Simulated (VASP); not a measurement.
# MgO (P6_3mc) in VASP: settings compared, part 2 of 2

VASP 6.6.1. Earlier steps stand in the parts before.

### Step 3. Single point, BLYP

Contents of INCAR:

```
SYSTEM = MgO
AGGAC = 1.0
AGGAX = 1.0
ALDAC = 0.0
ALDAX = 1.0
ALGO = Normal
EDIFF = 1E-6
ENCUT = 520
GGA = B5
ISIF = 2
ISMEAR = 0
LASPH = .TRUE.
LCHARG = .FALSE.
LREAL = .FALSE.
LWAVE = .FALSE.
NBANDS = 16
NELM = 100
PREC = Accurate
SIGMA = 0.01
```

Contents of KPOINTS:

```
k-points
0
G
  6 6 4
  0 0 0
```

Contents of POSCAR:

```
MgO
1.0
    3.3077900000      0.0000000000      0.0000000000
   -1.6538900000      2.8646300000      0.0000000000
    0.0000000000      0.0000000000      4.9828800000
Mg O
2 2
Direct
    0.3333333333      0.6666666667      0.0021600000
    0.6666666667      0.3333333333      0.5021600000
    0.3333333333      0.6666666667      0.4024400000
    0.6666666667      0.3333333333      0.9024400000
```

Potentials or basis: VASP PAW PBE potentials, release 64 (Mg, O).

Command:

```console
cat potpaw_PBE.64/Mg/POTCAR potpaw_PBE.64/O/POTCAR > POTCAR
mpirun -np 1 vasp_std > vasp.out
```

OUTCAR:

```text
SYSTEM = MgO
   EDIFF = 1E-6
   ENCUT = 520
   GGA = B5
   ISIF = 2
   ISMEAR = 0
   LASPH = .TRUE.
   LREAL = .FALSE.
   NELM = 100
   PREC = Accurate

 ion  position               nearest neighbor table
   1  0.333  0.667  0.002-   4 1.97   4 1.97   4 1.97   3 1.99   2 3.14   2 3.14   2 3.14   2 3.14
                             2 3.14   2 3.14
   2  0.667  0.333  0.502-   3 1.97   3 1.97   3 1.97   4 1.99   1 3.14   1 3.14   1 3.14   1 3.14
                             1 3.14   1 3.14
   3  0.333  0.667  0.402-   2 1.97   2 1.97   2 1.97   1 1.99
   4  0.667  0.333  0.902-   1 1.97   1 1.97   1 1.97   2 1.99

  LATTYP: Found a hexagonal cell.
 ALAT       =     3.3077900000
 C/A-ratio  =     1.5064076014

  Lattice vectors:

 A1 = (   3.3077900000,   0.0000000000,   0.0000000000)
 A2 = (  -1.6538900000,   2.8646300000,   0.0000000000)
 A3 = (   0.0000000000,   0.0000000000,   4.9828800000)

Analysis of symmetry for initial positions (statically):
=====================================================================
 Subroutine PRICEL returns:
[... 176 lines left out ...]
 val. band max:        1.4528144902   @ k =   0.0000   0.0000   0.0000
 cond. band min:       5.1756162973   @ k =   0.0000   0.0000   0.0000
 fundamental gap:      3.7228018071
 Fermi energy:         1.5059813234

 k-point     1 :       0.0000    0.0000    0.0000
  band No.  band energies     occupation
      1     -14.7187      2.00000
      2     -13.9102      2.00000
      3      -1.7631      2.00000
      4       0.6693      2.00000
      5       0.6693      2.00000
      6       1.0075      2.00000
[... 376 lines left out ...]
      3      -1.1626      2.00000
      4      -1.1626      2.00000
      5      -0.6251      2.00000
      6      -0.6251      2.00000
[... 8 lines left out ...]
     15      17.5530      0.00000
     16      17.5530      0.00000

------------------------ aborting loop because EDIFF is reached ----------------------------------------

  FORCE on cell =-STRESS in cart. coord.  units (eV):
  Direction    XX          YY          ZZ          XY          YZ          ZX
  --------------------------------------------------------------------------------------
  -------------------------------------------------------------------------------------
  Total        1.3195162      1.3195161      1.5142991      0.0000023      0.0000000      0.0000000
  in kB       44.7752913     44.7752860     51.3848810      0.0000782      0.0000000      0.0000000
  external PRESSURE =      46.9784861 kB  Pullay stress =       0.0000000 kB

 VOLUME and BASIS-vectors are now :
 -----------------------------------------------------------------------------
  energy-cutoff  :      520.00
  volume of cell :       47.22
      direct lattice vectors                 reciprocal lattice vectors
     3.307790000  0.000000000  0.000000000     0.302316653  0.174542083  0.000000000
    -1.653890000  2.864630000  0.000000000     0.000000000  0.349085222  0.000000000
     0.000000000  0.000000000  4.982880000     0.000000000  0.000000000  0.200687153

 POSITION                                       TOTAL-FORCE (eV/Angst)
 -----------------------------------------------------------------------------------
      0.00000      1.90975      0.01076         0.000000     -0.000000      0.024691
      1.65390      0.95488      2.50220         0.000000      0.000000      0.024691
      0.00000      1.90975      2.00531        -0.000000      0.000000     -0.024691
      1.65390      0.95488      4.49675         0.000000      0.000000     -0.024691
 -----------------------------------------------------------------------------------
    total drift:                               -0.000000     -0.000000      0.000814

  FREE ENERGIE OF THE ION-ELECTRON SYSTEM (eV)
  ---------------------------------------------------
  free  energy   TOTEN  =       -22.6146458531 eV

  energy  without entropy=      -22.6146458531  energy(sigma->0) =      -22.61464585
```

OSZICAR:

```text
N       E                     dE             d eps       ncg     rms          rms(c)
DAV:   1     0.614868399076E+02    0.61487E+02   -0.77755E+03   680   0.894E+02
DAV:   2    -0.235798309933E+02   -0.85067E+02   -0.79339E+02   936   0.196E+02
DAV:   3    -0.276187924197E+02   -0.40390E+01   -0.40325E+01   752   0.444E+01
DAV:   4    -0.276364096603E+02   -0.17617E-01   -0.17617E-01   800   0.340E+00
DAV:   5    -0.276365042283E+02   -0.94568E-04   -0.94568E-04   752   0.236E-01    0.126E+01
DAV:   6    -0.227142680754E+02    0.49222E+01   -0.14570E+01   672   0.284E+01    0.400E+00
DAV:   7    -0.226463304208E+02    0.67938E-01   -0.21372E-01   672   0.364E+00    0.224E+00
DAV:   8    -0.226167417568E+02    0.29589E-01   -0.12769E-01   688   0.362E+00    0.521E-01
DAV:   9    -0.226141648232E+02    0.25769E-02   -0.31383E-03   824   0.492E-01    0.197E-01
DAV:  10    -0.226146399363E+02   -0.47511E-03   -0.10979E-03   688   0.246E-01    0.160E-02
DAV:  11    -0.226146446028E+02   -0.46665E-05   -0.71693E-06   792   0.203E-02    0.140E-02
DAV:  12    -0.226146459851E+02   -0.13823E-05   -0.45295E-06   688   0.179E-02    0.240E-03
DAV:  13    -0.226146458531E+02    0.13202E-06   -0.13659E-07   368   0.325E-03
   1 F= -.22614646E+02 E0= -.22614646E+02  d E =-.207400E-16
```

stdout:

```text
POSCAR found type information on POSCAR MgO
 POSCAR found :  2 types and       4 ions
 scaLAPACK will be used
 -----------------------------------------------------------------------------
|                                                                             |
|                                                                             |
|     You enforced a specific xc type in the INCAR file but a different [...] |
|     I HOPE YOU KNOW WHAT YOU ARE DOING!                                     |
|                                                                             |
 -----------------------------------------------------------------------------

 LDA part: xc-table for (Slater(with rela. corr.)+VWN5), standard interpolation
 POSCAR, INCAR and KPOINTS ok, starting setup
 FFT: planning ... GRIDC
 FFT: planning ... GRID_SOFT
 FFT: planning ... GRID
 WAVECAR not read
 entering main loop
```

It took 15 s on 1 thread of Intel Xeon 6975P-C (Granite Rapids), shared host; peak memory 0.17 GiB.

Results:

| Quantity | Value |
| --- | --- |
| Free energy | -22.6146 eV |
| Pressure | 4.7 GPa |
| Largest force | 0.025 eV/Å |
| Band gap on the k mesh | 3.72 eV, direct |

Forces on the atoms (eV/Å):
```
Mg   0.000  0.000  0.025
Mg   0.000  0.000  0.025
O    0.000  0.000 -0.025
O    0.000  0.000 -0.025
```

Caveat: the PAW data sets were made with another functional, which shifts forces and pressure a little.

### Step 4. Single point, LDA

Contents of INCAR:

```
PREC     = Accurate       # precision mode
ENCUT    = 520            # plane-wave cutoff, eV
EDIFF    = 1E-6           # SCF threshold, eV
ISMEAR   = 0              # smearing method
SIGMA    = 0.01           # smearing width, eV
LREAL    = F              # projectors in reciprocal space
LASPH    = T              # aspherical terms in the spheres
NELM     = 80             # most SCF steps
ALGO     = Normal         # electronic algorithm
ISIF     = 2              # what is computed and relaxed
LWAVE    = F              # write WAVECAR
LCHARG   = T              # write CHGCAR
GGA      = CA             # functional
LELF     = T              # ELF
LVHAR    = T            
NBANDS   = 16             # bands
```

Contents of KPOINTS:

```
regular mesh
0
Gamma
  6 6 4
```

POSCAR is that of step 3.

Potentials or basis: VASP PAW LDA potentials, release 64 (Mg, O).

Command:

```console
cat potpaw_LDA.64/Mg/POTCAR potpaw_LDA.64/O/POTCAR > POTCAR
mpirun -np 1 vasp_std > vasp.out
```

Run time: 6.5 s. Hardware: 1 thread of Intel Xeon 6975P-C (Granite Rapids), shared host; peak memory 0.15 GiB.

The run converged. Its results:

```
Free energy            : -26.2282 eV
Pressure               : -5.4 GPa
Largest force          : 0.048 eV/Å
Band gap on the k mesh : 3.36 eV, direct
```

Forces on the atoms (eV/Å):
```
Mg   0.000  0.000  0.048
Mg   0.000  0.000  0.048
O    0.000  0.000 -0.048
O    0.000  0.000 -0.048
```

Stress tensor (GPa, compression positive):
```
-5.62  0.00  0.00
 0.00 -5.62  0.00
 0.00  0.00 -4.92
```

Levels at points of the mesh, in eV from the valence-band top:
```tsv
k point	band 6	band 7	band 8	band 9	band 10	band 11
(0.00, 0.00, 0.00)	-0.45	-0.45	0.00	3.36	8.31	10.16
(0.50, 0.00, 0.00)	-1.34	-0.85	-0.53	7.58	7.89	9.04
(0.00, 0.00, 0.50)	-0.63	-0.63	-0.63	5.86	5.86	12.96
(0.50, 0.00, 0.50)	-0.96	-0.74	-0.74	7.18	7.18	10.60
```

### Step 5. Single point, LDA

INCAR, as its differences from that of step 4:

```diff
@@ -1,3 +1,3 @@
 PREC     = Accurate       # precision mode
-ENCUT    = 520            # plane-wave cutoff, eV
+ENCUT    = 600            # plane-wave cutoff, eV
 EDIFF    = 1E-6           # SCF threshold, eV
@@ -7,3 +7,3 @@
 LASPH    = T              # aspherical terms in the spheres
-NELM     = 80             # most SCF steps
+NELM     = 120            # most SCF steps
 ALGO     = Normal         # electronic algorithm
@@ -15,2 +15,3 @@
 LVHAR    = T            
-NBANDS   = 16             # bands
+NBANDS   = 24             # bands
+GGA_COMPAT= F
```

KPOINTS is that of step 4.

POSCAR is that of step 4.

Potentials or basis: VASP PAW LDA potentials, release 64 (Mg_sv, O).

Command:

```console
cat potpaw_LDA.64/Mg_sv/POTCAR potpaw_LDA.64/O/POTCAR > POTCAR
mpirun -np 1 vasp_std > vasp.out
```

Wall time 23 s (1 thread of Intel Xeon Platinum 8375C at 2.90GHz (Ice Lake), shared host); peak memory 0.16 GiB.

The run converged. Its results:

```
Free energy            : -25.9114 eV
Pressure               : -4.0 GPa
Largest force          : 0.032 eV/Å
Band gap on the k mesh : 3.37 eV, direct
```

Forces in eV/Å, atoms in the order of the input:
```
Mg   0.000  0.000  0.032
Mg   0.000  0.000  0.032
O    0.000  0.000 -0.032
O    0.000  0.000 -0.032
```

Stress tensor (GPa, compression positive):
```
-4.13  0.00  0.00
 0.00 -4.13  0.00
 0.00  0.00 -3.81
```

Levels at points of the mesh, in eV from the valence-band top:
```tsv
k point	band 14	band 15	band 16	band 17	band 18	band 19
(0.00, 0.00, 0.00)	-0.45	-0.45	0.00	3.37	8.34	10.17
(0.50, 0.00, 0.00)	-1.33	-0.85	-0.52	7.58	7.89	9.06
(0.00, 0.00, 0.50)	-0.63	-0.63	-0.63	5.87	5.87	12.98
(0.50, 0.00, 0.50)	-0.95	-0.73	-0.73	7.18	7.18	10.61
```

Caveat: the cutoff is under 1.25 times the usual one of these potentials, so pressure, stress and relaxed cells hold a basis-set (Pulay) error.

### Step 6. Overview

| level | potentials or basis | cutoff (eV) | second run | gap on the mesh (eV) | pressure (GPa) | largest force (eV/Å) |
| --- | --- | --- | --- | --- | --- | --- |
| PBEsol | VASP PAW PBE potentials, release 64 (Mg, O) | 520 | - | 3.34 | 0.1 | 0.01 |
| BLYP | VASP PAW PBE potentials, release 64 (Mg, O) | 520 | - | 3.72 | 4.7 | 0.02 |
| LDA | VASP PAW LDA potentials, release 64 (Mg, O) | 520 | - | 3.36 | -5.4 | 0.05 |
| LDA | VASP PAW LDA potentials, release 64 (Mg_sv, O) | 600 | valence_matched | 3.37 | -4.0 | 0.03 |

Alike in all rows: task single point; no spin polarisation; cell as given; k mesh 6 × 6 × 4; smearing gaussian 0.01 eV.

Caveats: the PAW data sets were made with another functional, which shifts forces and pressure a little (some runs); the cutoff is under 1.25 times the usual one of these potentials, so pressure, stress and relaxed cells hold a basis-set (Pulay) error (some runs).

Absolute energies hang on the potentials; compare differences alone.

Checking the settings:

There is a fault in the input of one of the VASP runs behind these results (MgO, LDA, 6×6×4 mesh, Mg_sv). ENCUT = 600 eV leaves little margin over the default cutoff (ENMAX) of the Mg_sv potential. An incomplete basis shows most in the stress, where it acts as a false pressure (Pulay stress), and so also in a relaxed cell. The usual choice for stresses is about 1.3 times the largest ENMAX.

The run was repeated with this line in the INCAR, and nothing else changed:

```
ENCUT = 650
```

|  | first run | second run |
| --- | --- | --- |
| pressure (GPa) | -4.03 | -4.34 |
| gap on the k mesh (eV) | 3.37 | 3.37 |
| largest force on an atom (eV/Å) | 0.032 | 0.030 |

With the change the pressure falls by 0.31 GPa. As far as this setting goes, the second run's values are the better ones. The other settings and the input cell are as before, and weren't tested.

Both runs used VASP 6.6.1, the later one in a build with local bug fixes that don't change this comparison. The second took 14 s on one core of an Intel Xeon 6975P-C, on a shared host.
